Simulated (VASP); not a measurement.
Si:

```
Si
1.0
     2.76918    0.00000    0.00000
    -1.38459    2.39818    0.00000
     0.00000    0.00000    9.04413
Si
4
Direct
  0.00000 0.00000 0.00000
  0.00000 0.00000 0.50000
  0.33333 0.66667 0.25000
  0.66667 0.33333 0.75000
```

```yaml
Program: VASP 6.6.1
Task: relaxation of cell and atoms
Functional: PBE
Potentials_or_basis: VASP PAW PBE potentials, release 64 (Si)
Cutoff: 600 eV
k_mesh: 13 × 13 × 4
Occupations: fermi-dirac, width 0.1 eV
Spin: no spin polarisation
```

At the start: pressure -3.1 GPa; volume 15.02 Å³/atom.

Task: Where does the relaxation end?

Result: Over 6 steps the energy falls by 6.7 meV/atom and the volume is 14.42 Å³/atom (-4.0 %); space group P6_3/mmc (No. 194, to 0.05 Å).

The path:
```
step  energy change (eV)  largest force (eV/Å)  pressure (GPa)  volume (Å³)
   1              0.0000                0.0000           -3.11        60.06
   2             -0.0253                0.0000            0.25        57.56
   3             -0.0253                0.0000            0.11        57.65
   4             -0.0264                0.0000            0.10        57.66
   5             -0.0268                0.0000            0.09        57.67
   6             -0.0268                0.0000            0.09        57.68
```

Final structure:
```
CELL_PARAMETERS angstrom
2.71757 0.00000 0.00000
-1.35879 2.35349 0.00000
0.00000 0.00000 9.01772
ATOMIC_POSITIONS crystal
Si 0.00000 0.00000 0.00000
Si 0.00000 0.00000 0.50000
Si 0.33333 0.66667 0.25000
Si 0.66667 0.33333 0.75000
```

Cost: the PBE cell relaxation behind this (4 atoms in its input) took 5 min of wall time on one MPI rank of AMD EPYC 7R13. The command was `mpirun -np 1 vasp_std > vasp.out`. The host was shared, so the time is rough.

Follow-up:

There is a warning in the output of the VASP run above:

```
Your highest band is occupied at some k-points! Unless you are
performing a calculation for an insulator or semiconductor, without
unoccupied bands, you have included TOO FEW BANDS!! Please increase
the parameter NBANDS in file INCAR to ensure that the highest band
is unoccupied at all k-points. It is always recommended to include
a few unoccupied bands to accelerate the convergence of
molecular-dynamics runs (even for insulators or semiconductors),
since the presence of unoccupied bands improves wavefunction
prediction and helps to suppress 'band-crossings'.
```

With 12 bands the highest one wasn't always empty. A run without an empty band can't tell whether further states should be occupied, and if they should, its results are off.

The run was repeated with this line in the INCAR, all else as before:

```
NBANDS = 18
```

The warning no longer appears.

|  | first run | second run |
| --- | --- | --- |
| relaxed volume per atom (Å³) | 14.42 | 14.42 |
| relaxed length of the first cell vector (Å) | 2.718 | 2.718 |
| relaxed length of the third cell vector (Å) | 9.018 | 9.018 |

Here the values hardly move, which could only be known by checking.

Both runs used VASP 6.6.1, the later one in a build with local bug fixes. The second took 162 s on one core of an Intel Xeon Platinum 8375C, on a shared host.
